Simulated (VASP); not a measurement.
# Sb in VASP: relaxation of the atoms with PBE

Aim: the relaxation of the atoms of Sb with PBE.

Program: VASP 6.6.1. These are calculated values, not measurements. Logs are shortened: lines on timing, memory, paths and dates and some standing lists are left out, and cuts for length are marked.

**1. The cell of the first run**

The cell holds a slab with vacuum, 5 atoms: a = 3.389 Å, b = 3.389 Å, c = 27.068 Å, α = 90.00°, β = 90.00°, γ = 120.00°.

**2. Relaxation of the atoms, PBE**

INCAR reads:

```
SYSTEM = Sb
ALGO     = Normal         ! electronic algorithm
DIPOL    = 0.5 0.5 0.500
EDIFF    = 1E-7           ! SCF threshold, eV
EDIFFG   = -0.01          ! ionic threshold
ENCUT    = 520            ! plane-wave cutoff, eV
GGA      = PE             ! functional
IBRION   = 2              ! ionic algorithm
IDIPOL   = 3            
ISIF     = 2              ! what is computed and relaxed
ISMEAR   = -1             ! smearing method
LASPH    = .True.         ! aspherical terms in the spheres
LCHARG   = .False.        ! write CHGCAR
LDIPOL   = .True.       
LREAL    = .False.        ! projectors in reciprocal space
LWAVE    = .False.        ! write WAVECAR
NELM     = 100            ! most SCF steps
NSW      = 60             ! ionic steps
PREC     = Accurate       ! precision mode
SIGMA    = 0.1            ! smearing width, eV
```

KPOINTS reads:

```
k-points
0
Gamma
  11 11 1
  0 0 0
```

POSCAR reads:

```
Sb
1.0
    3.3888387686      0.0000000000      0.0000000000
   -1.6944193843      2.9348204630      0.0000000000
    0.0000000000      0.0000000000     27.0679000000
Sb
5
Direct
    0.8333333330      0.1666666670      0.2955530156
    0.1666666670      0.8333333330      0.3977765075
    0.5000000000      0.5000000000      0.5000000000
    0.8333333330      0.1666666670      0.6022234925
    0.1666666670      0.8333333330      0.7044469844
```

Potentials or basis: VASP PAW PBE potentials, release 64 (Sb).

On the command line:

```bash
$ cat potpaw_PBE.64/Sb/POTCAR > POTCAR
$ mpirun -np 1 vasp_std > vasp.out
```

OUTCAR:

```text
SYSTEM = Sb
   EDIFF = 1E-7
   EDIFFG = -0.01
   ENCUT = 520
   GGA = PE
   IBRION = 2
   ISIF = 2
   ISMEAR = -1
   LASPH = .True.
   LREAL = .False.
   NELM = 100
   NSW = 60
   PREC = Accurate

 ion  position               nearest neighbor table
   1  0.833  0.167  0.296-   2 3.39   2 3.39   2 3.39
   2  0.167  0.833  0.398-   1 3.39   1 3.39   1 3.39   3 3.39   3 3.39   3 3.39
   3  0.500  0.500  0.500-   2 3.39   4 3.39   2 3.39   4 3.39   2 3.39   4 3.39
   4  0.833  0.167  0.602-   5 3.39   5 3.39   5 3.39   3 3.39   3 3.39   3 3.39
   5  0.167  0.833  0.704-   4 3.39   4 3.39   4 3.39

  LATTYP: Found a hexagonal cell.
 ALAT       =     3.3888387686
 C/A-ratio  =     7.9873673102

  Lattice vectors:

 A1 = (   3.3888387686,   0.0000000000,   0.0000000000)
 A2 = (  -1.6944193843,   2.9348204630,   0.0000000000)
 A3 = (   0.0000000000,   0.0000000000,  27.0679000000)

Analysis of symmetry for initial positions (statically):
=====================================================================
 Subroutine PRICEL returns:
 Original cell was already a primitive cell.

 Routine SETGRP: Setting up the symmetry group for a
 hexagonal supercell.

 Subroutine GETGRP returns: Found 12 space group operations
 (whereof  4 operations were pure point group operations)
 out of a pool of 24 trial point group operations.

The static configuration has the point symmetry C_2h.
 The point group associated with its full space group is D_3d.

Analysis of symmetry for dynamics (positions and initial velocities):
=====================================================================
 Subroutine PRICEL returns:
 Original cell was already a primitive cell.

 Routine SETGRP: Setting up the symmetry group for a
 hexagonal supercell.

 Subroutine GETGRP returns: Found 12 space group operations
 (whereof  4 operations were pure point group operations)
 out of a pool of 24 trial point group operations.

The dynamic configuration has the point symmetry C_2h.
 The point group associated with its full space group is D_3d.

 Subroutine INISYM returns: Found 12 space group operations
 (whereof  4 operations are pure point group operations),
 and found     1 'primitive' translations

----------------------------------------------------------------------------------------

                                     Primitive cell

  volume of cell :     269.2074

  direct lattice vectors                    reciprocal lattice vectors
     3.388838769  0.000000000  0.000000000     0.295086331  0.170368173  0.000000000
    -1.694419384  2.934820463  0.000000000     0.000000000  0.340736346  0.000000000
     0.000000000  0.000000000 27.067900000     0.000000000  0.000000000  0.036944129

  length of vectors
     3.388838769  3.388838769 27.067900000     0.340736346  0.340736346  0.036944129

  position of ions in fractional coordinates (direct lattice)
     0.833333333  0.166666667  0.295553016
     0.166666667  0.833333333  0.397776507
     0.500000000  0.500000000  0.500000000
     0.833333333  0.166666667  0.602223493
     0.166666667  0.833333333  0.704446984

  ion indices of the primitive-cell ions
   primitive index   ion index
                 1           1
                 2           2
                 3           3
                 4           4
                 5           5

----------------------------------------------------------------------------------------

 KPOINTS: k-points

Automatic generation of k-mesh.
 Grid dimensions read from file:
 generate k-points for:   11   11    1

 Generating k-lattice:

  Cartesian coordinates                     Fractional coordinates (reciprocal lattice)
     0.026826030  0.015488016  0.000000000     0.090909091  0.000000000  0.000000000
     0.000000000  0.030976031  0.000000000     0.000000000  0.090909091  0.000000000
     0.000000000  0.000000000  0.036944129     0.000000000  0.000000000  1.000000000

  Length of vectors
     0.030976031  0.030976031  0.036944129

  Shift w.r.t. Gamma in fractional coordinates (k-lattice)
     0.000000000  0.000000000  0.000000000

 Subroutine IBZKPT returns following result:
 ===========================================

 Found     16 irreducible k-points:

 Following reciprocal coordinates:
            Coordinates               Weight
  0.000000  0.000000  0.000000      1.000000
  0.090909  0.000000  0.000000      6.000000
  0.181818  0.000000  0.000000      6.000000
  0.272727  0.000000  0.000000      6.000000
  0.363636  0.000000  0.000000      6.000000
  0.454545  0.000000  0.000000      6.000000
[... 8 lines left out ...]
  0.272727  0.272727  0.000000      6.000000
  0.363636  0.272727  0.000000      6.000000
   k-points           NKPTS =     16   k-points in BZ     NKDIM =     16   number of bands    NBANDS=     16
   number of dos      NEDOS =    301   number of ions     NIONS =      5
   total plane-waves  NPLWV = 164640
   dimension x,y,z NGX =    28 NGY =   28 NGZ =  210
   dimension x,y,z NGXF=    56 NGYF=   56 NGZF=  420
   ions per type =               5
   NGX,Y,Z   is equivalent  to a cutoff of  13.74, 13.74, 12.90 a.u.
   NGXF,Y,Z  is equivalent  to a cutoff of  27.47, 27.47, 25.80 a.u.
 SYSTEM =  Sb
   PREC   = accura    normal or accurate (medium, high low for compatibility)
   ISTART =      0    job   : 0-new  1-cont  2-samecut
   ICHARG =      2    charge: 1-file 2-atom 10-const
   ISPIN  =      1    spin polarized calculation?
   LNONCOLLINEAR =      F non collinear calculations
   LSORBIT =      F    spin-orbit coupling
   LASPH  =      T    aspherical Exc in radial PAW
   ENCUT  =  520.0 eV  38.22 Ry    6.18 a.u.   6.30  6.30 50.33*2*pi/ulx,y,z
   NELM   =    100;   NELMIN=  2; NELMDL= -5     # of ELM steps
   EDIFF  = 0.1E-06   stopping-criterion for ELM
   LREAL  =      F    real-space projection
   EDIFFG = -.1E-01   stopping-criterion for IOM
   NSW    =     60    number of steps for IOM
   IBRION =      2    ionic relax: 0-MD 1-quasi-New 2-CG
   NFREE  =      1    steps in history (QN), initial steepest desc. (CG)
   ISIF   =      2    stress and relaxation
   ISYM   =      2    0-nonsym 1-usesym 2-fastsym
   POTIM  = 0.5000    time-step for ionic-motion
   TEBEG  =    0.0;   TEEND  =   0.0 temperature during run
   PSTRESS=    0.0 pullay stress
   NELECT =      25.0000    total number of electrons
   NUPDOWN=      -1.0000    fix difference up-down
   EMIN   =  10.00;   EMAX   =-10.00  energy-range for DOS
   EFERMI =   0.00;   METHOD = LEGACY
   ISMEAR =    -1;   SIGMA  =   0.10  broadening in eV -4-tet -1-fermi 0-gaus
   EFERMI_NEDOS =   21; number of points for ismear=-14 and -15
   IALGO  =     38    algorithm
   IMIX   =      4    mixing-type and parameters
     AMIX     =   0.40;   BMIX     =  1.00
     AMIX_MAG =   1.60;   BMIX_MAG =  1.00
  volume/ion in A,a.u.               =      53.84       363.34
  Fermi-wavevector in a.u.,A,eV,Ry     =   0.741354  1.400957  7.477847  0.549606
  Thomas-Fermi vector in A             =   1.835975
   LORBIT       =      0    0 simple, 1 ext, 2 COOP (PROOUT), +10 PAW based schemes
   GGA     = PE    functional components
   LHFCALC =     F    Hartree Fock is set to
   AEXX    =    0.0000 exact exchange contribution
   IVDW    =     0    specifies the selected vdW correction
   LEPSILON=     F    determine dielectric tensor
   LRPA    =     F    only Hartree local field effects (RPA)
 conjugate gradient relaxation of ions
 non-spin polarized calculation
  energy-cutoff  :      520.00
  volume of cell :      269.21
 maximum number of plane-waves:      7301
 NGX is ok and might be reduce to    28
   NGX = 13   NGY = 13   NGZ =101

--------------------------------------- Ionic step        1  -------------------------------------------

 number of electron      24.9999999 magnetization

 Free energy of the ion-electron system (eV)
  ---------------------------------------------------
  ext. energy  EPLUGINS =         0.00000000
  ---------------------------------------------------
  free energy    TOTEN  =       -18.82810450 eV

  energy without entropy =      -18.71761204  energy(sigma->0) =      -18.77285827

------------------------ aborting loop because EDIFF is reached ----------------------------------------

  FORCE on cell =-STRESS in cart. coord.  units (eV):
  Direction    XX          YY          ZZ          XY          YZ          ZX
  --------------------------------------------------------------------------------------
  -------------------------------------------------------------------------------------
  Total       -1.6336370     -1.6336370     -1.5686905      0.0000000      0.0000000      0.0000000
  in kB       -9.7225265     -9.7225265     -9.3360000      0.0000000      0.0000000      0.0000000
  external PRESSURE =      -9.5936843 kB  Pullay stress =       0.0000000 kB
[... 98 lines left out ...]
  FREE ENERGIE OF THE ION-ELECTRON SYSTEM (eV)
  ---------------------------------------------------
  free  energy   TOTEN  =       -18.8726337577 eV

  energy  without entropy=      -18.7644888006  energy(sigma->0) =      -18.81856128

[... ionic steps 4 to 8 ...]

--------------------------------------- Ionic step        9  -------------------------------------------

 number of electron      25.0000000 magnetization

------------------------ aborting loop because EDIFF is reached ----------------------------------------

  FORCE on cell =-STRESS in cart. coord.  units (eV):
  Direction    XX          YY          ZZ          XY          YZ          ZX
  --------------------------------------------------------------------------------------
  -------------------------------------------------------------------------------------
  Total       -0.4762614     -0.4762614     -0.1921984      0.0000000      0.0000000     -0.0000000
  in kB       -2.8344510     -2.8344510     -1.1438611      0.0000000      0.0000000     -0.0000000
  external PRESSURE =      -2.2709210 kB  Pullay stress =       0.0000000 kB
[... 63 lines left out ...]
  energy  without entropy=      -18.7860949709  energy(sigma->0) =      -18.83725959

--------------------------------------- Ionic step       11  -------------------------------------------

 number of electron      25.0000000 magnetization

 dipolmoment           0.000000      0.000000      0.000000 electrons x Angstroem

 Free energy of the ion-electron system (eV)
  ---------------------------------------------------
  ext. energy  EPLUGINS =         0.00000000
  ---------------------------------------------------
  free energy    TOTEN  =       -18.88859644 eV

  energy without entropy =      -18.78647019  energy(sigma->0) =      -18.83753332

 E-fermi :   2.2052     XC(G=0):  -5.6728

 val. band max:        2.1707820854   @ k =   0.4545   0.0000   0.0000
 cond. band min:       2.2213716295   @ k =   0.4545   0.0909   0.0000
 fundamental gap:      0.0505895440
 Fermi energy:         2.2051781061

 k-point     1 :       0.0000    0.0000    0.0000
  band No.  band energies     occupation
      1     -10.5506      2.00000
      2     -10.2989      2.00000
      3      -9.2254      2.00000
      4      -8.0018      2.00000
      5      -7.2094      2.00000
      6      -2.8399      2.00000
[... 8 lines left out ...]
     15       6.0664      0.00000
     16       6.4907      0.00000
[... 270 lines left out ...]
      2      -6.1981      2.00000
      3      -5.8232      2.00000
      4      -5.6327      2.00000
      5      -5.5019      2.00000
      6      -2.3287      2.00000
[... 8 lines left out ...]
     15       1.1317      1.99996
     16       2.5499      0.06171

------------------------ aborting loop because EDIFF is reached ----------------------------------------

 vacuum level on the upper side and lower side of the slab       (xc-potential included)        -0.007        -0.007

  FORCE on cell =-STRESS in cart. coord.  units (eV):
  Direction    XX          YY          ZZ          XY          YZ          ZX
  --------------------------------------------------------------------------------------
  -------------------------------------------------------------------------------------
  Total       -0.2529111     -0.2529111      0.0670898      0.0000000      0.0000000      0.0000000
  in kB       -1.5051907     -1.5051907      0.3992822      0.0000000      0.0000000      0.0000000
  external PRESSURE =      -0.8703664 kB  Pullay stress =       0.0000000 kB

 VOLUME and BASIS-vectors are now :
 -----------------------------------------------------------------------------
  energy-cutoff  :      520.00
  volume of cell :      269.21
      direct lattice vectors                 reciprocal lattice vectors
     3.388838769  0.000000000  0.000000000     0.295086331  0.170368173  0.000000000
    -1.694419384  2.934820463  0.000000000     0.000000000  0.340736346  0.000000000
     0.000000000  0.000000000 27.067900000     0.000000000  0.000000000  0.036944129
[... 11 lines left out ...]
  FREE ENERGIE OF THE ION-ELECTRON SYSTEM (eV)
  ---------------------------------------------------
  free  energy   TOTEN  =       -18.8885964408 eV

  energy  without entropy=      -18.7864701922  energy(sigma->0) =      -18.83753332

 reached required accuracy - stopping structural energy minimisation

 vacuum level on the upper side and lower side of the slab         6.333         6.333
```

It took 16 min on 1 thread of Intel Xeon 8259CL, shared host; peak memory 0.42 GiB.

Results:

| Quantity | Value |
| --- | --- |
| Free energy | -18.8886 eV |
| Energy gained by relaxing | 12.1 meV/atom |
| Ionic steps | 11 |
| Largest force after relaxing | 0.008 eV/Å |

Forces in eV/Å, atoms in the order of the input:
```
Sb   0.000  0.000 -0.008
Sb   0.000  0.000  0.001
Sb   0.000  0.000  0.000
Sb   0.000  0.000 -0.001
Sb   0.000  0.000  0.008
```

Step by step:
| step | energy change (eV) | largest force (eV/Å) | pressure (GPa) |
| --- | --- | --- | --- |
| 1 | 0.0000 | 0.2742 | -0.96 |
| 2 | -0.0134 | 0.2480 | -0.89 |
| 3 | -0.0445 | 0.1583 | -0.65 |
| 4 | -0.0510 | 0.1643 | 0.06 |
| 5 | -0.0592 | 0.0392 | -0.33 |
| 6 | -0.0595 | 0.0186 | -0.28 |
| 7 | -0.0595 | 0.0199 | -0.26 |
| 8 | -0.0596 | 0.0190 | -0.25 |
| 9 | -0.0599 | 0.0166 | -0.23 |
| 10 | -0.0603 | 0.0115 | -0.18 |
| 11 | -0.0605 | 0.0077 | -0.09 |

Final structure:
```yaml
crystal:
  lattice:
    - [3.38884, 0.00000, 0.00000]
    - [-1.69442, 2.93482, 0.00000]
    - [0.00000, 0.00000, 27.06790]
  atoms:
    - { symbol: Sb, position: [0.83333, 0.16667, 0.30080] }
    - { symbol: Sb, position: [0.16667, 0.83333, 0.39550] }
    - { symbol: Sb, position: [0.50000, 0.50000, 0.50000] }
    - { symbol: Sb, position: [0.83333, 0.16667, 0.60450] }
    - { symbol: Sb, position: [0.16667, 0.83333, 0.69920] }
```

Caveat: the highest band isn't always empty, so the run may have too few bands; spin-orbit coupling is left out, which moves the levels of the heavy elements.

Checking the settings:

There is a warning in the output of the VASP run above:

```
Your highest band is occupied at some k-points! Unless you are
performing a calculation for an insulator or semiconductor, without
unoccupied bands, you have included TOO FEW BANDS!! Please increase
the parameter NBANDS in file INCAR to ensure that the highest band
is unoccupied at all k-points. It is always recommended to include
a few unoccupied bands to accelerate the convergence of
molecular-dynamics runs (even for insulators or semiconductors),
since the presence of unoccupied bands improves wavefunction
prediction and helps to suppress 'band-crossings'.
```

With 16 bands the highest one wasn't always empty. A run without an empty band can't tell whether further states should be occupied, and if they should, its results are off.

So the calculation was run again with this line in the INCAR, and nothing else changed:

```
NBANDS = 23
```

The warning no longer appears.

|  | first run | second run |
| --- | --- | --- |
| energy per atom, σ → 0 (eV) | -3.7675 | -3.7674 |
| pressure (GPa) | -0.09 | -0.09 |

Here the values hardly move, which could only be known by checking.

Both runs used VASP 6.6.1, the later one in a build with local bug fixes. The second took 12 min on one core of an Intel Xeon 6975P-C, on a shared host.
